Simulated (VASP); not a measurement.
# TiSn (P1) in VASP: relaxation of cell and atoms with PBE

Aim: the relaxation of cell and atoms of TiSn with PBE.

Program: VASP 6.6.1. These are calculated values, not measurements. Logs are shortened: lines on timing, memory, paths and dates and some standing lists are left out, and cuts for length are marked.

### 1 Starting point

The typed cell holds 8 atoms: a = 6.215 Å, b = 6.275 Å, c = 4.193 Å, α = 93.30°, β = 89.26°, γ = 99.95°.

The cell was built by a generator and needn't be a form met in nature.

### 2 Relaxation of cell and atoms, PBE

File INCAR:

```
SYSTEM = TiSn
  ALGO = Fast
  EDIFF = 1E-5
  EDIFFG = -0.03
  ENCUT = 520
  GGA = PE
  IBRION = 2
  ISIF = 3
  ISMEAR = 0
  ISYM = 0
  KPAR = 4
  LASPH = .True.
  LCHARG = .False.
  LREAL = Auto
  LWAVE = .False.
  NELM = 80
  NSW = 110
  PREC = Normal
  SIGMA = 0.15
```

File KPOINTS:

```
k-points
0
Gamma
  4 4 6
  0 0 0
```

File POSCAR:

```
TiSn
1.0
    3.9927742000     -4.7619856100      0.0409212100
    4.0383376900      4.7999985800     -0.1824550900
   -0.0723985200     -0.0953281400      4.1911776700
Ti Sn
4 4
Direct
    0.2430428400      0.2455969700      0.0109264700
    0.2519988800      0.7301854400      0.0151134400
    0.7391332600      0.2446279400      0.0324303500
    0.7640623900      0.7557366000      0.0119267300
    0.9828888500      0.9937276200      0.5150788700
    0.9904196000      0.4760716900      0.5124285400
    0.5027161300      0.0116029600      0.4718890500
    0.5170192700      0.5124164500      0.4921647300
```

Potentials or basis: VASP PAW PBE potentials, release 64 (Ti_sv, Sn_d).

Run with:

```
cat potpaw_PBE.64/Ti_sv/POTCAR potpaw_PBE.64/Sn_d/POTCAR > POTCAR
mpirun -np 4 vasp_std > vasp.out
```

OUTCAR:

```text
SYSTEM = TiSn
   EDIFF = 1E-5
   EDIFFG = -0.03
   ENCUT = 520
   GGA = PE
   IBRION = 2
   ISIF = 3
   ISMEAR = 0
   ISYM = 0
   LASPH = .True.
   LREAL = Auto
   NELM = 80
   NSW = 110
   PREC = Normal

 ion  position               nearest neighbor table
   1  0.243  0.246  0.011-   5 2.87   8 2.91   5 3.00   6 3.05   7 3.12   8 3.13   6 3.18   7 3.20

   2  0.252  0.730  0.015-   7 2.82   6 2.90   6 2.99   8 3.12   8 3.12   7 3.19   5 3.22
   3  0.739  0.245  0.032-   7 2.68   6 2.75   7 2.96   6 2.97   8 2.97   5 3.13   5 3.18
   4  0.764  0.756  0.012-   5 2.75   5 2.83   8 2.86   8 2.89   7 3.07   6 3.13   6 3.29
   5  0.983  0.994  0.515-   4 2.75   4 2.83   1 2.87   1 3.00   7 3.01   6 3.02   3 3.13   3 3.18
                             7 3.22   2 3.22   6 3.26
   6  0.990  0.476  0.512-   3 2.75   2 2.90   3 2.97   2 2.99   8 2.99   5 3.02   1 3.05   4 3.13
                             1 3.18   8 3.24   5 3.26   4 3.29
   7  0.503  0.012  0.472-   3 2.68   2 2.82   3 2.96   5 3.01   4 3.07   1 3.12   8 3.12   8 3.16
                             2 3.19   1 3.20   5 3.22
   8  0.517  0.512  0.492-   4 2.86   4 2.89   1 2.91   3 2.97   6 2.99   2 3.12   2 3.12   7 3.12
                             1 3.13   7 3.16   6 3.24

IMPORTANT INFORMATION: All symmetrisations will be switched off!
NOSYMM: (Re-)initialisation of all symmetry stuff for point group C_1.

----------------------------------------------------------------------------------------

                                     Primitive cell

  volume of cell :     160.7898

  direct lattice vectors                    reciprocal lattice vectors
     3.992774200 -4.761985610  0.040921210     0.125009503 -0.105181925 -0.000232940
     4.038337690  4.799998580 -0.182455090     0.124102562  0.104094837  0.004511383
    -0.072398520 -0.095328140  4.191177670     0.004182024  0.005558534  0.238795092

  length of vectors
     6.214533555  6.275463929  4.192886746     0.163372787  0.162041765  0.238896385

  position of ions in fractional coordinates (direct lattice)
     0.243042840  0.245596970  0.010926470
     0.251998880  0.730185440  0.015113440
     0.739133260  0.244627940  0.032430350
     0.764062390  0.755736600  0.011926730
     0.982888850  0.993727620  0.515078870
     0.990419600  0.476071690  0.512428540
     0.502716130  0.011602960  0.471889050
     0.517019270  0.512416450  0.492164730

  ion indices of the primitive-cell ions
   primitive index   ion index
                 1           1
                 2           2
                 3           3
                 4           4
                 5           5
                 6           6
                 7           7
                 8           8

----------------------------------------------------------------------------------------

 KPOINTS: k-points

Automatic generation of k-mesh.
 Grid dimensions read from file:
 generate k-points for:    4    4    6

 Generating k-lattice:

  Cartesian coordinates                     Fractional coordinates (reciprocal lattice)
     0.031252376 -0.026295481 -0.000058235     0.250000000 -0.000000000  0.000000000
     0.031025640  0.026023709  0.001127846     0.000000000  0.250000000  0.000000000
     0.000697004  0.000926422  0.039799182     0.000000000 -0.000000000  0.166666667

  Length of vectors
     0.040843197  0.040510441  0.039816064

  Shift w.r.t. Gamma in fractional coordinates (k-lattice)
     0.000000000  0.000000000  0.000000000

 Subroutine IBZKPT returns following result:
 ===========================================

 Found     52 irreducible k-points:

 Following reciprocal coordinates:
            Coordinates               Weight
  0.000000  0.000000  0.000000      1.000000
  0.250000 -0.000000 -0.000000      2.000000
  0.500000 -0.000000 -0.000000      1.000000
 -0.000000  0.250000  0.000000      2.000000
  0.250000  0.250000  0.000000      2.000000
  0.500000  0.250000 -0.000000      2.000000
[... 16 lines left out ...]
 -0.000000 -0.250000  0.166667      2.000000
  0.250000 -0.250000  0.166667      2.000000
 [... further k-points ...]
   k-points           NKPTS =     52   k-points in BZ     NKDIM =     52   number of bands    NBANDS=     62
   number of dos      NEDOS =    301   number of ions     NIONS =      8
   total plane-waves  NPLWV =  31104
   dimension x,y,z NGX =    36 NGY =   36 NGZ =   24
   dimension x,y,z NGXF=    72 NGYF=   72 NGZF=   48
   ions per type =               4   4
   NGX,Y,Z   is equivalent  to a cutoff of   9.63,  9.54,  9.52 a.u.
   NGXF,Y,Z  is equivalent  to a cutoff of  19.26, 19.07, 19.03 a.u.
 SYSTEM =  TiSn
   PREC   = normal    normal or accurate (medium, high low for compatibility)
   ISTART =      0    job   : 0-new  1-cont  2-samecut
   ICHARG =      2    charge: 1-file 2-atom 10-const
   ISPIN  =      1    spin polarized calculation?
   LNONCOLLINEAR =      F non collinear calculations
   LSORBIT =      F    spin-orbit coupling
   LASPH  =      T    aspherical Exc in radial PAW
   ENCUT  =  520.0 eV  38.22 Ry    6.18 a.u.  11.55 11.67  7.80*2*pi/ulx,y,z
   NELM   =     80;   NELMIN=  2; NELMDL= -5     # of ELM steps
   EDIFF  = 0.1E-04   stopping-criterion for ELM
   LREAL  =      T    real-space projection
   EDIFFG = -.3E-01   stopping-criterion for IOM
   NSW    =    110    number of steps for IOM
   IBRION =      2    ionic relax: 0-MD 1-quasi-New 2-CG
   NFREE  =      1    steps in history (QN), initial steepest desc. (CG)
   ISIF   =      3    stress and relaxation
   ISYM   =      0    0-nonsym 1-usesym 2-fastsym
   POTIM  = 0.5000    time-step for ionic-motion
   TEBEG  =    0.0;   TEEND  =   0.0 temperature during run
   PSTRESS=    0.0 pullay stress
   NELECT =     104.0000    total number of electrons
   NUPDOWN=      -1.0000    fix difference up-down
   EMIN   =  10.00;   EMAX   =-10.00  energy-range for DOS
   EFERMI =   0.00;   METHOD = LEGACY
   ISMEAR =     0;   SIGMA  =   0.15  broadening in eV -4-tet -1-fermi 0-gaus
   EFERMI_NEDOS =   21; number of points for ismear=-14 and -15
   IALGO  =     68    algorithm
   IMIX   =      4    mixing-type and parameters
     AMIX     =   0.40;   BMIX     =  1.00
     AMIX_MAG =   1.60;   BMIX_MAG =  1.00
  volume/ion in A,a.u.               =      20.10       135.63
  Fermi-wavevector in a.u.,A,eV,Ry     =   1.415793  2.675461 27.272469  2.004470
  Thomas-Fermi vector in A             =   2.537195
   LORBIT       =      0    0 simple, 1 ext, 2 COOP (PROOUT), +10 PAW based schemes
   GGA     = PE    functional components
   LHFCALC =     F    Hartree Fock is set to
   AEXX    =    0.0000 exact exchange contribution
   IVDW    =     0    specifies the selected vdW correction
   LEPSILON=     F    determine dielectric tensor
   LRPA    =     F    only Hartree local field effects (RPA)
 conjugate gradient relaxation of ions
 non-spin polarized calculation
 RMM-DIIS sequential band-by-band and
 Gauss-broadening in eV      SIGMA  =   0.15
  energy-cutoff  :      520.00
  volume of cell :      160.79
 maximum number of plane-waves:      4352
   NGX = 23   NGY = 23   NGZ = 15

--------------------------------------- Ionic step        1  -------------------------------------------

 number of electron     103.9999995 magnetization

 Free energy of the ion-electron system (eV)
  ---------------------------------------------------
  ext. energy  EPLUGINS =         0.00000000
  ---------------------------------------------------
  free energy    TOTEN  =       -47.96646701 eV

  energy without entropy =      -47.88690978  energy(sigma->0) =      -47.92668840

------------------------ aborting loop because EDIFF is reached ----------------------------------------

  FORCE on cell =-STRESS in cart. coord.  units (eV):
  Direction    XX          YY          ZZ          XY          YZ          ZX
  --------------------------------------------------------------------------------------
  -------------------------------------------------------------------------------------
  Total        1.0759254      0.3056546     -0.8063827     -0.4240236     -0.6601055      2.2164652
  in kB       10.7209742      3.0456707     -8.0351366     -4.2251495     -6.5775696     22.0857924
  external PRESSURE =       1.9105028 kB  Pullay stress =       0.0000000 kB
[... 29 lines left out ...]
--------------------------------------- Ionic step        2  -------------------------------------------

 number of electron     104.0000020 magnetization

------------------------ aborting loop EDIFF was not reached (unconverged)  ----------------------------

  FORCE on cell =-STRESS in cart. coord.  units (eV):
  Direction    XX          YY          ZZ          XY          YZ          ZX
  --------------------------------------------------------------------------------------
  -------------------------------------------------------------------------------------
  Total       -0.9126261     -0.6268402     -1.8603265     -0.1237061     -0.5497828      0.3314640
  in kB       -9.0644321     -6.2259350    -18.4772313     -1.2286800     -5.4605813      3.2921839
  external PRESSURE =     -11.2558662 kB  Pullay stress =       0.0000000 kB
[... 29 lines left out ...]
--------------------------------------- Ionic step        3  -------------------------------------------

 number of electron     103.9999991 magnetization

------------------------ aborting loop EDIFF was not reached (unconverged)  ----------------------------

  FORCE on cell =-STRESS in cart. coord.  units (eV):
  Direction    XX          YY          ZZ          XY          YZ          ZX
  --------------------------------------------------------------------------------------
  -------------------------------------------------------------------------------------
  Total       -1.4576106     -0.9122544     -2.0049946     -0.0117358     -0.4641678     -0.7698606
  in kB      -14.4532727     -9.0456687    -19.8809851     -0.1163693     -4.6025625     -7.6337294
  external PRESSURE =     -14.4599755 kB  Pullay stress =       0.0000000 kB
[... 23 lines left out ...]
  FREE ENERGIE OF THE ION-ELECTRON SYSTEM (eV)
  ---------------------------------------------------
  free  energy   TOTEN  =       -48.3657364853 eV

  energy  without entropy=      -48.2909687463  energy(sigma->0) =      -48.32835262

[... ionic steps 4 to 14 ...]

--------------------------------------- Ionic step       15  -------------------------------------------

 number of electron     104.0000009 magnetization

------------------------ aborting loop because EDIFF is reached ----------------------------------------
[... 79 lines left out ...]
--------------------------------------- Ionic step       17  -------------------------------------------

 number of electron     104.0000013 magnetization

 Free energy of the ion-electron system (eV)
  ---------------------------------------------------
  ext. energy  EPLUGINS =         0.00000000
  ---------------------------------------------------
  free energy    TOTEN  =       -48.47142730 eV

  energy without entropy =      -48.41114250  energy(sigma->0) =      -48.44128490

 E-fermi :   9.7315     XC(G=0): -11.3818

 val. band max:        9.7295716485   @ k =   0.5000   0.2500   0.1667
 cond. band min:       9.7321335768   @ k =  -0.2500   0.5000   0.1667
 fundamental gap:      0.0025619283
 Fermi energy:         9.7314744952

 k-point     1 :       0.0000    0.0000    0.0000
  band No.  band energies     occupation
      1     -47.4114      2.00000
      2     -47.3951      2.00000
      3     -47.3950      2.00000
      4     -47.3798      2.00000
      5     -23.8104      2.00000
      6     -23.7939      2.00000
[... 1549 lines left out ...]
     61      11.4378      0.00000
     62      11.5355      0.00000

 [... further k-points ...]

------------------------ aborting loop because EDIFF is reached ----------------------------------------

  FORCE on cell =-STRESS in cart. coord.  units (eV):
  Direction    XX          YY          ZZ          XY          YZ          ZX
  --------------------------------------------------------------------------------------
  -------------------------------------------------------------------------------------
  Total       -0.0479320     -0.0796803     -0.0495092     -0.0057716      0.0523483      0.0880991
  in kB       -0.4825925     -0.8022428     -0.4984713     -0.0581103      0.5270560      0.8870051
  external PRESSURE =      -0.5944355 kB  Pullay stress =       0.0000000 kB
[... 23 lines left out ...]
  FREE ENERGIE OF THE ION-ELECTRON SYSTEM (eV)
  ---------------------------------------------------
  free  energy   TOTEN  =       -48.4714272961 eV

  energy  without entropy=      -48.4111424960  energy(sigma->0) =      -48.44128490

 reached required accuracy - stopping structural energy minimisation
```

Run time: 25 min. Hardware: 4 MPI ranks of Intel Xeon Platinum 8559C (Emerald Rapids), shared host; peak memory 0.4 GiB.

Results:

| Quantity | Value |
| --- | --- |
| Free energy | -48.4714 eV |
| Relaxed volume | 19.89 Å³/atom |
| Relaxed cell | a = 6.288 Å, b = 6.285 Å, c = 4.108 Å, α = 94.08°, β = 86.00°, γ = 100.18° |
| Space group after relaxing (to 0.05 Å) | C2/m (No. 12) |
| Energy gained by relaxing | 63.1 meV/atom |
| Ionic steps | 17 |
| Pressure after relaxing | -0.1 GPa |
| Largest force after relaxing | 0.025 eV/Å |
| Band gap on the k mesh | none (metal or under the smearing width) |

Forces on the atoms (eV/Å):
```
Ti  -0.004  0.005  0.003
Ti  -0.024  0.006 -0.006
Ti   0.011  0.004  0.007
Ti   0.010  0.011  0.002
Sn   0.014 -0.012 -0.004
Sn   0.008  0.009 -0.007
Sn  -0.006 -0.018  0.011
Sn  -0.008 -0.005 -0.007
```

The path:
```tsv
step	energy change (eV)	largest force (eV/Å)	pressure (GPa)	volume (Å³)
1	0.0000	1.7162	0.19	160.79
2	-0.3440	0.7312	-1.13	161.31
3	-0.3993	0.3901	-1.45	161.58
4	-0.4425	0.3064	1.30	156.95
5	-0.4431	0.3100	1.09	157.37
6	-0.4757	0.2509	0.43	158.35
7	-0.4813	0.2975	0.10	158.90
8	-0.4940	0.1889	-0.26	159.51
9	-0.4954	0.1185	-0.51	159.90
10	-0.5011	0.0909	0.25	158.64
11	-0.5010	0.0845	0.24	158.73
12	-0.5038	0.0563	-0.05	159.20
13	-0.5040	0.0650	-0.02	159.13
14	-0.5041	0.0607	-0.05	159.14
15	-0.5040	0.0568	-0.09	159.16
16	-0.5041	0.0632	-0.03	159.15
17	-0.5050	0.0255	-0.06	159.13
```

Final structure:
```cif
data_structure
_symmetry_space_group_name_H-M 'P 1'
_symmetry_Int_Tables_number 1
_cell_length_a 6.2881
_cell_length_b 6.2851
_cell_length_c 4.1083
_cell_angle_alpha 94.084
_cell_angle_beta 85.999
_cell_angle_gamma 100.184
_cell_volume 159.13
loop_
_atom_site_label
_atom_site_type_symbol
_atom_site_fract_x
_atom_site_fract_y
_atom_site_fract_z
_atom_site_occupancy
Ti1 Ti 0.24981 0.24586 0.00809 1
Ti2 Ti 0.25016 0.74632 0.00786 1
Ti3 Ti 0.74950 0.24568 0.00784 1
Ti4 Ti 0.74941 0.74506 0.00795 1
Sn1 Sn 0.99738 0.99609 0.50772 1
Sn2 Sn 0.99904 0.49598 0.50788 1
Sn3 Sn 0.49753 0.99778 0.50677 1
Sn4 Sn 0.49845 0.49719 0.50785 1
```

Levels at points of the mesh, in eV from the Fermi level:
| k point | band 50 | band 51 | band 52 | band 53 | band 54 | band 55 |
| --- | --- | --- | --- | --- | --- | --- |
| (0.00, 0.00, 0.00) | -0.77 | -0.77 | -0.70 | -0.20 | 0.14 | 0.99 |
| (0.50, 0.00, 0.00) | -1.01 | -0.83 | -0.82 | 0.29 | 0.30 | 0.47 |
| (0.00, 0.50, 0.00) | -1.01 | -0.83 | -0.82 | 0.29 | 0.30 | 0.47 |
| (0.50, 0.50, 0.00) | -1.19 | -0.61 | -0.61 | 0.14 | 0.14 | 0.46 |
| (0.00, 0.00, 0.50) | -1.38 | -0.70 | 0.15 | 0.35 | 1.00 | 1.01 |
| (0.50, 0.00, 0.50) | -0.48 | -0.39 | -0.38 | 0.39 | 0.40 | 0.68 |
| (0.00, 0.50, 0.50) | -0.48 | -0.39 | -0.38 | 0.39 | 0.40 | 0.68 |
| (0.50, 0.50, 0.50) | -0.76 | 0.12 | 0.12 | 0.44 | 0.45 | 0.47 |

Follow-up:

There is a warning in the output of the VASP run above:

```
You have a (more or less) 'small supercell' and for smaller cells
it is recommended to use the reciprocal-space projection scheme!
The real-space optimization is not efficient for small cells and it
is also less accurate ...
Therefore, set LREAL=.FALSE. in the INCAR file.
```

LREAL = Auto evaluates the projectors on a real-space grid. That approximation is meant to save time in large cells, and LREAL = .FALSE. avoids its error.

The run was repeated with this line in the INCAR, all else as before:

```
LREAL = .FALSE.
```

The warning no longer appears.

|  | first run | second run |
| --- | --- | --- |
| energy per atom, σ → 0 (eV) | -6.0552 | -6.0541 |
| relaxed volume per atom (Å³) | 19.89 | 19.89 |
| relaxed length of the first cell vector (Å) | 6.288 | 6.283 |
| relaxed length of the second cell vector (Å) | 6.285 | 6.285 |
| relaxed length of the third cell vector (Å) | 4.108 | 4.111 |

Here the values hardly move, which could only be known by checking.

Both runs used VASP 6.6.1, the later one in a build with local bug fixes. The second took 83 min on one core of an Intel Xeon 6975P-C, on a shared host.
